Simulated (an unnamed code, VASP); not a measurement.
# Cross-check of InTe between VASP and the unnamed code, part 2 of 2

One calculation is typed for both programs; each brings its own data sets. How far apart do they land? The cell is taken from a series of runs on this material, whose earlier steps may have relaxed, scaled, displaced or heated it; both programs get it as it stands.

VASP 6.6.1 and the unnamed code.

So far: Set-up; VASP: zone-centre phonons, PBE.

**2. VASP: zone-centre phonons, PBE (continued)**

Level of this step: PBE; plane waves and PAW (In_d, Te) (VASP).

Numbers of over 12 decimals in the logs are rounded to 6 here.

From OUTCAR (step 2):

```text
ion  position               nearest neighbor table
   1  0.335  0.669  0.360-   2 2.82   3 2.87   3 2.87   3 2.88
   2  0.335  0.669  0.278-   1 2.82   4 2.87   4 2.87   4 2.88
   3  0.665  0.331  0.400-   1 2.87   1 2.87   1 2.88
   4  0.665  0.331  0.237-   2 2.87   2 2.87   2 2.88

  LATTYP: Found a base centered orthorhombic cell.
 ALAT       =     4.2955745552
 B/A-ratio  =     1.7673987832
 C/A-ratio  =     8.0315235032

 Subroutine GETGRP returns: Found  4 space group operations
 (whereof  2 operations were pure point group operations)

The static configuration has the point symmetry C_1h.
 The point group associated with its full space group is C_2v.

 Found     25 irreducible k-points:

   k-points           NKPTS =     25   k-points in BZ     NKDIM =     25   number of bands    NBANDS=     25

   dimension x,y,z NGX =    32 NGY =   32 NGZ =  252
   dimension x,y,z NGXF=    64 NGYF=   64 NGZF=  504

   ENCUT  =  500.0 eV  36.75 Ry    6.06 a.u.   7.83  7.95 62.90*2*pi/ulx,y,z

   NELECT =      38.0000    total number of electrons

 k-points in reciprocal lattice and weights: Automatic mesh
   0.00000000  0.00000000  0.00000000       0.012
   0.11111111  0.00000000  0.00000000       0.049
   0.22222222  0.00000000  0.00000000       0.049
   0.33333333  0.00000000  0.00000000       0.049
   0.44444444  0.00000000  0.00000000       0.049
   0.00000000  0.11111111  0.00000000       0.025
   0.11111111  0.11111111  0.00000000       0.049
   0.22222222  0.11111111  0.00000000       0.049
   0.33333333  0.11111111  0.00000000       0.049
[...]
0.00000000  0.44444444  0.00000000       0.025
   0.11111111  0.44444444  0.00000000       0.025

 dipolmoment           0.000000      0.000000      0.000001 electrons x Angstroem

 average (electrostatic) potential at core
       1-103.7600       2-103.7600       3 -96.6074       4 -96.6074

  Total        0.8889883      0.2172266      0.0179577      0.0000000      0.0000000      0.0000000
  in kB        2.5318640      0.6186674      0.0511441      0.0000000      0.0000000      0.0000000
  external PRESSURE =       1.0672252 kB  Pullay stress =       0.0000000 kB

  energy-cutoff  :      500.00
  volume of cell :      562.56
      direct lattice vectors                 reciprocal lattice vectors
     4.295574555  0.000000000  0.000000000     0.232797729  0.131717715  0.000000000
    -2.147787278  3.795996621  0.000000000     0.000000000  0.263435429  0.000000000
     0.000000000  0.000000000 34.500008000     0.000000000  0.000000000  0.028985501

 POSITION                                       TOTAL-FORCE (eV/Angst)
 -----------------------------------------------------------------------------------
      0.00000      2.53973     12.40965         0.000000      0.000348     -0.010313
      0.00000      2.53973      9.59035         0.000000      0.000348      0.010313
      2.14779      1.25626     13.81609         0.000000     -0.000348      0.012205
      2.14779      1.25626      8.18391         0.000000     -0.000348     -0.012205
 -----------------------------------------------------------------------------------
    total drift:                               -0.000000      0.000239      0.000016

 Eigenvectors and eigenvalues of the dynamical matrix
 ----------------------------------------------------

   1 f  =    5.904528 THz    37.099246 2PiTHz  196.953868 cm-1    24.419156 meV
             X         Y         Z           dx          dy          dz
      0.000000  2.539734 12.409654    -0.000000   -0.010594    0.650068
      0.000000  2.539734  9.590346    -0.000000   -0.010594   -0.650068
      2.147787  1.256263 13.816087     0.000000    0.009652   -0.277860
      2.147787  1.256263  8.183913    -0.000000    0.009652    0.277860

   2 f  =    4.381937 THz    27.532521 2PiTHz  146.165677 cm-1    18.122226 meV
             X         Y         Z           dx          dy          dz
      0.000000  2.539734 12.409654     0.000000    0.039126   -0.187866
      0.000000  2.539734  9.590346     0.000000   -0.039126   -0.187866
      2.147787  1.256263 13.816087    -0.000000   -0.038016    0.679507
      2.147787  1.256263  8.183913    -0.000000    0.038016    0.679507

   3 f  =    4.102988 THz    25.779836 2PiTHz  136.860962 cm-1    16.968589 meV
             X         Y         Z           dx          dy          dz
      0.000000  2.539734 12.409654    -0.512694    0.000000    0.000000
      0.000000  2.539734  9.590346    -0.512694    0.000000   -0.000000
      2.147787  1.256263 13.816087     0.486975   -0.000000    0.000000
      2.147787  1.256263  8.183913     0.486975   -0.000000    0.000000

   4 f  =    4.093306 THz    25.719000 2PiTHz  136.537991 cm-1    16.928546 meV
             X         Y         Z           dx          dy          dz
      0.000000  2.539734 12.409654     0.000000    0.513086    0.015256
      0.000000  2.539734  9.590346     0.000000    0.513086   -0.015256
      2.147787  1.256263 13.816087    -0.000000   -0.486323   -0.000764
      2.147787  1.256263  8.183913    -0.000000   -0.486323    0.000764

   5 f  =    3.978804 THz    24.999566 2PiTHz  132.718632 cm-1    16.455006 meV
             X         Y         Z           dx          dy          dz
      0.000000  2.539734 12.409654    -0.506486   -0.000000   -0.000000
      0.000000  2.539734  9.590346     0.506486   -0.000000    0.000000
      2.147787  1.256263 13.816087     0.493429    0.000000    0.000000
      2.147787  1.256263  8.183913    -0.493429    0.000000   -0.000000

   6 f  =    3.956770 THz    24.861117 2PiTHz  131.983631 cm-1    16.363877 meV
             X         Y         Z           dx          dy          dz
      0.000000  2.539734 12.409654    -0.000000    0.505115    0.008887
      0.000000  2.539734  9.590346     0.000000   -0.505115    0.008887
      2.147787  1.256263 13.816087     0.000000   -0.491781   -0.054141
      2.147787  1.256263  8.183913    -0.000000    0.491781   -0.054141

   7 f  =    2.417151 THz    15.187407 2PiTHz   80.627478 cm-1     9.996529 meV
             X         Y         Z           dx          dy          dz
      0.000000  2.539734 12.409654    -0.000000    0.004677   -0.277810
      0.000000  2.539734  9.590346     0.000000    0.004677    0.277810
      2.147787  1.256263 13.816087    -0.000000   -0.002758   -0.650225
      2.147787  1.256263  8.183913    -0.000000   -0.002758    0.650225

   8 f  =    0.945656 THz     5.941732 2PiTHz   31.543691 cm-1     3.910917 meV
             X         Y         Z           dx          dy          dz
      0.000000  2.539734 12.409654     0.000000   -0.493256    0.001330
      0.000000  2.539734  9.590346    -0.000000    0.493256    0.001330
      2.147787  1.256263 13.816087     0.000000   -0.506652    0.000423
      2.147787  1.256263  8.183913    -0.000000    0.506652    0.000423

   9 f  =    0.922076 THz     5.793572 2PiTHz   30.757132 cm-1     3.813397 meV
             X         Y         Z           dx          dy          dz
      0.000000  2.539734 12.409654     0.493429    0.000000   -0.000000
      0.000000  2.539734  9.590346    -0.493429   -0.000000   -0.000000
      2.147787  1.256263 13.816087     0.506486    0.000000   -0.000000
      2.147787  1.256263  8.183913    -0.506486   -0.000000   -0.000000

  10 f/i=    0.002663 THz     0.016734 2PiTHz    0.088837 cm-1     0.011014 meV
             X         Y         Z           dx          dy          dz
      0.000000  2.539734 12.409654     0.486975   -0.000000   -0.000000
      0.000000  2.539734  9.590346     0.486975   -0.000000    0.000000
      2.147787  1.256263 13.816087     0.512694   -0.000000   -0.000000
      2.147787  1.256263  8.183913     0.512694   -0.000000    0.000000

  11 f/i=    0.005081 THz     0.031927 2PiTHz    0.169494 cm-1     0.021015 meV
             X         Y         Z           dx          dy          dz
      0.000000  2.539734 12.409654    -0.000000   -0.486425   -0.000737
      0.000000  2.539734  9.590346    -0.000000   -0.486425    0.000737
      2.147787  1.256263 13.816087    -0.000000   -0.513215   -0.001007
      2.147787  1.256263  8.183913    -0.000000   -0.513215    0.001007

  12 f/i=    2.640940 THz    16.593513 2PiTHz   88.092263 cm-1    10.922044 meV
             X         Y         Z           dx          dy          dz
      0.000000  2.539734 12.409654     0.000000   -0.005160   -0.681634
      0.000000  2.539734  9.590346     0.000000    0.005160   -0.681634
      2.147787  1.256263 13.816087     0.000000    0.003078   -0.187985
      2.147787  1.256263  8.183913    -0.000000   -0.003078   -0.187985

 ELASTIC MODULI CONTR FROM IONIC RELAXATION (kBar)
 Direction    XX          YY          ZZ          XY          YZ          ZX
 --------------------------------------------------------------------------------
 XX        -175.6598   -141.9812   -258.4750     -0.0000      0.0000     -0.0000
 YY        -141.9812   -175.2619   -259.6578     -0.0000      0.0000     -0.0000
 ZZ        -258.4750   -259.6578   -477.8681     -0.0000      0.0000     -0.0000
 XY          -0.0000     -0.0000     -0.0000    -16.2447     -0.0000     -0.0000
 YZ           0.0000      0.0000      0.0000     -0.0000    -42.1237      0.0000
 ZX          -0.0000     -0.0000     -0.0000     -0.0000      0.0000    -82.0713
 --------------------------------------------------------------------------------

 vacuum level on the upper side and lower side of the slab         2.419         2.419
```

The gap is read on the k-mesh alone, so it is an upper bound where the band edges lie off the mesh. Energies printed during the response cycles are not total energies of the cell.

**3. The unnamed code: zone-centre phonons, PBE**

The unnamed code runs on its PAW soft_1 files.

The same cell, functional and mesh now go to the unnamed code, which takes its cutoff from its data sets.

File input.yaml:

```yaml
crystal:
  lattice:
    - [4.2955745552, 0.0, 0.0]
    - [-2.1477872776, 3.7959966211, 0.0]
    - [0.0, 0.0, 34.500008]
  atoms:
    - { symbol: In, position: [0.3345279566, 0.6690559132, 0.3597000432] }
    - { symbol: In, position: [0.3345279566, 0.6690559132, 0.2779809683] }
    - { symbol: Te, position: [0.6654720434, 0.3309440868, 0.4004661855] }
    - { symbol: Te, position: [0.6654720434, 0.3309440868, 0.237214826] }
  periodic: [true, true, false]
kpoints:
  mp_grid: { grid: [9, 9, 1] }
hamiltonian:
  xc: pbe
  pseudopotentials: { kind: paw, paw: { folder: soft_1 } }
scf:
  occupations: { method: fixed }
output:
  eigenvalues: true
phonons:
  method: dfpt
```

Started as:

```sh
> dft run input.yaml --threads 4 --pin off --max-ram 16384MiB --backend cpu --events-out ev --progress --plain --runs-dir out
```

What it wrote:

```text
Warning: crystal.symmetry: narrowed to the stabiliser of the run's FFT grids — unitary ops 4 → 2. A phonons.method: dfpt run fills in the rows of the dynamical matrix that it does not solve by its symmetry operations, which is exact only for operations that map its FFT grids onto themselves: filled in by any other, the frequencies could depend on the order in which like atoms are typed, or, by more than the grids' own error, on where the crystal sits among the grids' points. Excluded: 2 operations. The run can therefore solve more perturbations, solve them on more k-points, or both, and cost more. [rest of the remark cut]
Engine: dft, x86_64-unknown-linux-gnu
Pseudopotentials: kind: paw
Pseudopotential: In, paw, valence charge 13, recommended cutoff 420 eV (normal), soft_1/In.paw
Pseudopotential: Te, paw, valence charge 16, recommended cutoff 420 eV (normal), soft_1/Te.paw
Functional definition: PBE
  parameter kappa = 0.804
  parameter beta = 0.066725
  exchange = pbe_x(kappa = kappa, mu = beta*pi^2/3)
  correlation = pbe_c(beta = beta)
Crystal: 4 atoms, lattice volume = 562.557 Å³
Basis set: ecut = 420 eV, 11029 PW (Γ), exchange–correlation on 60×60×480 points (8 copies of the dense FFT grid, shifted against one another)
Bands: 35, of which v1, the nominal top of the filled ones, is band 29 counted from 1 (28 counted from 0)
Symmetry: 4 space group operations
k-points: 25 of 81 (irreducible under 2 space group operations, time reversal used)
Non-local potential: In, projectors of the file, l = 0: 2, l = 1: 2, l = 2: 2, l = 3: 1
Non-local potential: Te, projectors of the file, l = 0: 2, l = 1: 2, l = 2: 2, l = 3: 1
PAW form: soft (Blöchl's): semilocal exchange-correlation on the pseudo side does not see the compensation charge
PAW one-centre angular grid: In, 590 points (default); XC on 64 Gauss nodes
PAW one-centre angular grid: Te, 590 points (default); XC on 64 Gauss nodes
Initial density: superposition of atomic densities (neutral atoms: chi_scale 0, normalization atom)
Initial wavefunctions: pseudopotential atomic-orbital guess
Functional: x = pbe(κ = 0.804, μ = 0.219515), c = pbe(β = 0.066725)
iter 1 solved again at ethr=1.58e-3 eV; its pass at ethr=3.10e-3 eV (dr2=9.17e-1 eV) is discarded
SCF iter   1: F=—  HF=-25157.461720 eV  |F-HF|=—  |Δ(HF+E_count)|=         —  Δρ=1.04e-2  dr2=9.19e-1  ethr=1.58e-3  ⟨swp⟩=1.5  Hψ=4744  notcnv=0  defer=98
preconditioner: auto → Resta (q_TF=auto, 1.868 Å⁻¹)  ε∞=1.6  [insulator: Δε(μ)=1.537 eV  Ē_g=12.869 eV  n_scr=74 (ndim 8)  ℏωp=9.7 eV  f_vac=0.717  ε∞_Penn≈1.6  vacuum switching on, ρ_ref=1.2e-2 e/Å³]
SCF iter   2: F=—  HF=-25157.316154 eV  |F-HF|=—  |Δ(HF+E_count)|=   1.46e-1  Δρ=5.73e-3  dr2=3.03e-1  ethr=1.58e-3  ⟨swp⟩=4.0  Hψ=1547  notcnv=0  defer=100
SCF iter   3: F=—  HF=-25157.320569 eV  |F-HF|=—  |Δ(HF+E_count)|=   4.41e-3  Δρ=3.13e-3  dr2=2.27e-1  ethr=5.23e-4  ⟨swp⟩=4.1  Hψ=1834  notcnv=0  defer=100
SCF iter   4: F=—  HF=-25157.287378 eV  |F-HF|=—  |Δ(HF+E_count)|=   3.32e-2  Δρ=9.32e-4  dr2=3.97e-3  ethr=3.92e-4  ⟨swp⟩=3.0  Hψ=1087  notcnv=0  defer=100
SCF iter   5: F=—  HF=-25157.289854 eV  |F-HF|=—  |Δ(HF+E_count)|=   2.48e-3  Δρ=3.59e-4  dr2=8.93e-4  ethr=6.84e-6  ⟨swp⟩=3.3  Hψ=2044  notcnv=0  defer=100
SCF iter   6: F=—  HF=-25157.289761 eV  |F-HF|=—  |Δ(HF+E_count)|=   9.24e-5  Δρ=1.62e-4  dr2=1.01e-4  ethr=1.54e-6  ⟨swp⟩=2.2  Hψ=1435  notcnv=0  defer=100
SCF iter   7: F=—  HF=-25157.289822 eV  |F-HF|=—  |Δ(HF+E_count)|=   6.03e-5  Δρ=4.05e-5  dr2=1.65e-5  ethr=1.74e-7  ⟨swp⟩=3.2  Hψ=1797  notcnv=0  defer=100
SCF iter   8: F=—  HF=-25157.289821 eV  |F-HF|=—  |Δ(HF+E_count)|=   8.15e-7  Δρ=1.47e-5  dr2=2.14e-6  ethr=2.84e-8  ⟨swp⟩=3.1  Hψ=1827  notcnv=0  defer=99
SCF iter   9: F=—  HF=-25157.289801 eV  |F-HF|=—  |Δ(HF+E_count)|=   1.97e-5  Δρ=2.72e-6  dr2=4.27e-8  ethr=3.69e-9  ⟨swp⟩=2.7  Hψ=1476  notcnv=0  defer=98
SCF iter  10: F=—  HF=-25157.289801 eV  |F-HF|=—  |Δ(HF+E_count)|=   3.07e-9  Δρ=8.71e-7  dr2=4.96e-9  ethr=7.36e-11  ⟨swp⟩=3.0  Hψ=2010  notcnv=0  defer=98
SCF iter  11: F=-25157.289801 eV  HF=-25157.289801 eV  |F-HF|=8.00e-11  |Δ(HF+E_count)|=  2.47e-10  Δρ=1.05e-7  dr2=5.36e-11  ethr=1.00e-12  ⟨swp⟩=27.4  Hψ=9825  notcnv=0
SCF 1 converged in 11 iterations: F = -25157.289801 eV  dr2 = 5.36e-11
  greatest PAW one-centre occupation: 0.998 electrons in one spin orbital (limit 2), on the Te atom at site 3 (counted from 0), in its partial waves of l = 2
DFPT response loops at Γ: preconditioner auto → none (the input reference at scf.mixing.eps_inf says where Resta's filter doesn't serve); β = 0.50; Broyden in place of MSR1
SCF converged after 11 iterations
Free energy (F): -25157.289801 eV
Harris-Foulkes:  -25157.289801 eV  (|F-HF|=8.00e-11)
Internal energy: -25157.289801 eV  (E = F + TS)
E sigma→0 (E₀):  -25157.289801 eV
Fermi energy:    -5.451113 eV
--- Per-component energies (eV) ---
  E_band       = -1384.919607
  E_kinetic    = 778.787319
  E_local      = -116842.459840  (includes V_loc(G=0)·N_el)
  E_nonlocal   = 786.236674
  E_hartree    = 57810.338714
  E_xc         = -528.917093
  E_vxc        = -379.936504  (∫ρ·V_xc dr)
  E_paw        = -17762.011475  (= ΣΔE_a)
  E_vpaw       = -1348.225185  (= ΣTr[D̂ρ^β])
  E_aug_tail   = 0.000491  (compensation charges beyond the density's cutoff)
  E_ewald      = 50600.735409
  E_smearing   = -0.000000  (= −TS)
  E_closure    = 0.000000  (closes the sum)
  Σ components = -25157.289801   (vs F -25157.289801, Δ=0.00e0)
--- Band table (eV; the first three rows and the last of 25) ---
  k-point 0: bands = [... 25 lower, -5.7000, -5.6823, -5.5801, -5.5036, -3.9320, -3.0535, -1.5909 (-1.5909°), -1.5049 (-1.5049°), ... 2 higher]
  k-point 1: bands = [... 25 lower, -6.3459, -5.8386, -5.7168, -5.4591, -3.3810, -2.5022, -1.9165, -1.3434 (-1.3434°), ... 2 higher]
  k-point 2: bands = [... 25 lower, -6.9898, -6.1789, -6.0210, -5.5672, -3.0798, -2.8753, -1.3291 (-1.3290°), -1.1000 (-1.1000°), ... 2 higher]
  k-point 24: bands = [... 25 lower, -7.5754, -7.2814, -6.7940, -5.9991, -3.0573, -2.6533, -1.8940, -0.8490, ... 2 higher]
  ° read free of the cell's end (the report's vacuum.weakly_bound_levels)
--- Phonons (Γ-DFPT): 12 representative perturbations + reference, on 25 of 81 k-points (Σ response iterations 48) ---
  ASR residual: 7.634e-5 → 0.000e0 eV/Å²; symmetrization residual: 6.268e-5 eV/Å²
  The last average, over the group as it would stand without the narrowing to the FFT grids, took up to 1.196e-5 eV/Å² of the zone centre's force constants
  ASR residual per site (eV/Å²): 5.40e-5 4.78e-5 7.63e-5 7.19e-5
  Γ frequencies (cm⁻¹): 0.00 0.00 0.00 31.03 31.47 80.44 131.82 132.63 136.35 136.76 156.04 196.80
  non-analytic LO–TO correction: not included (Born effective charges unavailable; polar crystals: no LO–TO splitting at Γ)
```

Wall time 2 min (4 threads of Intel Xeon Platinum 8488C (Sapphire Rapids), shared host); peak memory 2.2 GiB.

**4. Side by side**

Known differences besides the potentials themselves: fixed occupations in the unnamed code, narrow Gaussian smearing in VASP; the unnamed code cuts the interaction across the vacuum, VASP repeats the sheet with a dipole correction (LDIPOL); the data sets hold 58 valence electrons in the unnamed code (on its PAW soft_1 files) and 38 in VASP; the cutoff is 420 eV in the unnamed code and 500 eV in VASP. Total energies have different zeros and are not compared.

Both answers:

```
                              quantity  unnamed  VASP  difference
frequency 1 of the sorted lists (cm⁻¹)     0.0  -88.1       +88.1
```

That frequency is where the two lists differ most. Here are all the zone-centre modes by rising frequency (cm⁻¹; imaginary ones negative). Three are rigid translations and should lie at zero:

```
program                                                                          modes
 unnamed     0.0, 0.0, 0.0, 31.0, 31.5, 80.4, 131.8, 132.6, 136.3, 136.8, 156.0, 196.8
   VASP  -88.1, -0.2, -0.1, 30.8, 31.5, 80.6, 132.0, 132.7, 136.5, 136.9, 146.2, 197.0
```

Not compared: the zone-centre modes one by one (VASP has an acoustic mode far from zero). Where the cell holds vacuum, a pressure given here is an average over it and none of the material.

**5. Results**

| Quantity | Value |
| --- | --- |
| difference in frequency 1 of the sorted lists (zone-centre phonons, PBE) | 88 cm⁻¹ |

The difference in frequency 1 of the sorted lists is 88 cm⁻¹ (zone-centre phonons, PBE). The data sets hold unlike numbers of valence electrons (58 in the unnamed code and 38 in VASP), so part of the differences may come from the potentials. What causes the difference of the zone-centre phonons, PBE pair stays open here. How closely two codes agree says nothing of how well the functional describes the real material.

**Rerun: the dipole correction in a response run**

The input of VASP's phonon run of InTe at PBE combines linear response (IBRION = 8) with the dipole correction (LDIPOL). VASP doesn't warn of that, but in this version the combination can spoil the modes that move atoms along the normal. The modes show it: a free slab can be moved in any direction at no cost, so three of them must be zero, yet only two lie within 10 cm⁻¹ of zero.

The rerun leaves the dipole correction out. Changes to INCAR:

```diff
-LDIPOL = .TRUE.
-IDIPOL = 3
-DIPOL = 0.5 0.5 0.319
-LVHAR = .TRUE.
-KPAR = 2
+KPAR = 8
```

KPAR shares the k points among the ranks. The runs side by side:

| run | LDIPOL |
| --- | --- |
| first run | on |
| rerun | off |
| finite displacements | on |

The modes in cm⁻¹, with imaginary ones negative and each column sorted, so that a row need not be the same vibration throughout:

| no. | first run | rerun | finite displacements | unnamed code, unchanged |
| --- | --- | --- | --- | --- |
| 1 | -88.1 | -0.5 | -0.3 | 0.0 |
| 2 | -0.2 | -0.2 | -0.1 | 0.0 |
| 3 | -0.1 | -0.1 | -0.1 | 0.0 |
| 4 | 30.8 | 30.9 | 30.7 | 31.0 |
| 5 | 31.5 | 31.6 | 31.5 | 31.5 |
| 6 | 80.6 | 80.5 | 80.5 | 80.4 |
| 7 | 132.0 | 132.0 | 132.0 | 131.8 |
| 8 | 132.7 | 132.7 | 132.7 | 132.6 |
| 9 | 136.5 | 136.5 | 136.5 | 136.3 |
| 10 | 136.9 | 136.9 | 136.8 | 136.8 |
| 11 | 146.2 | 156.2 | 156.3 | 156.0 |
| 12 | 197.0 | 197.1 | 197.0 | 196.8 |

Finite displacements (IBRION = 6) are an independent check, and do work with the dipole correction. Row by row, the rerun and that check differ by at most 0.2 cm⁻¹. The first run was on 2 MPI ranks of Intel Xeon Platinum 8375C at 2.90GHz (Ice Lake), shared host. The new runs used another build of VASP 6.6.1, on 8 MPI ranks of AMD EPYC (Zen 5) in a virtual machine, shared host.

Row by row, the first run and the rerun differ most at no. 1 (-88.1 against -0.5 cm⁻¹) and no. 11 (146.2 against 156.2 cm⁻¹). Row by row, the rerun and the unnamed code differ by at most 0.5 cm⁻¹. These values supersede the first ones. Other numbers and conclusions above still rest on the first settings, and may be off too.

[Lines on the potential files, build, host, timing and source positions are cut from VASP's logs without a mark.]

[Logs are printed without paths, hosts, clocks, repeated set-up lines and the standing remarks that a program may print on its own settings, such as how far it seeks lower states.]

[Hosts, paths, dates, database ids (printed as entryN), source tags and the programs' standing remarks are cut or masked in the printed files.]

[VASP runs that did not converge can be left out without a line of their own.]
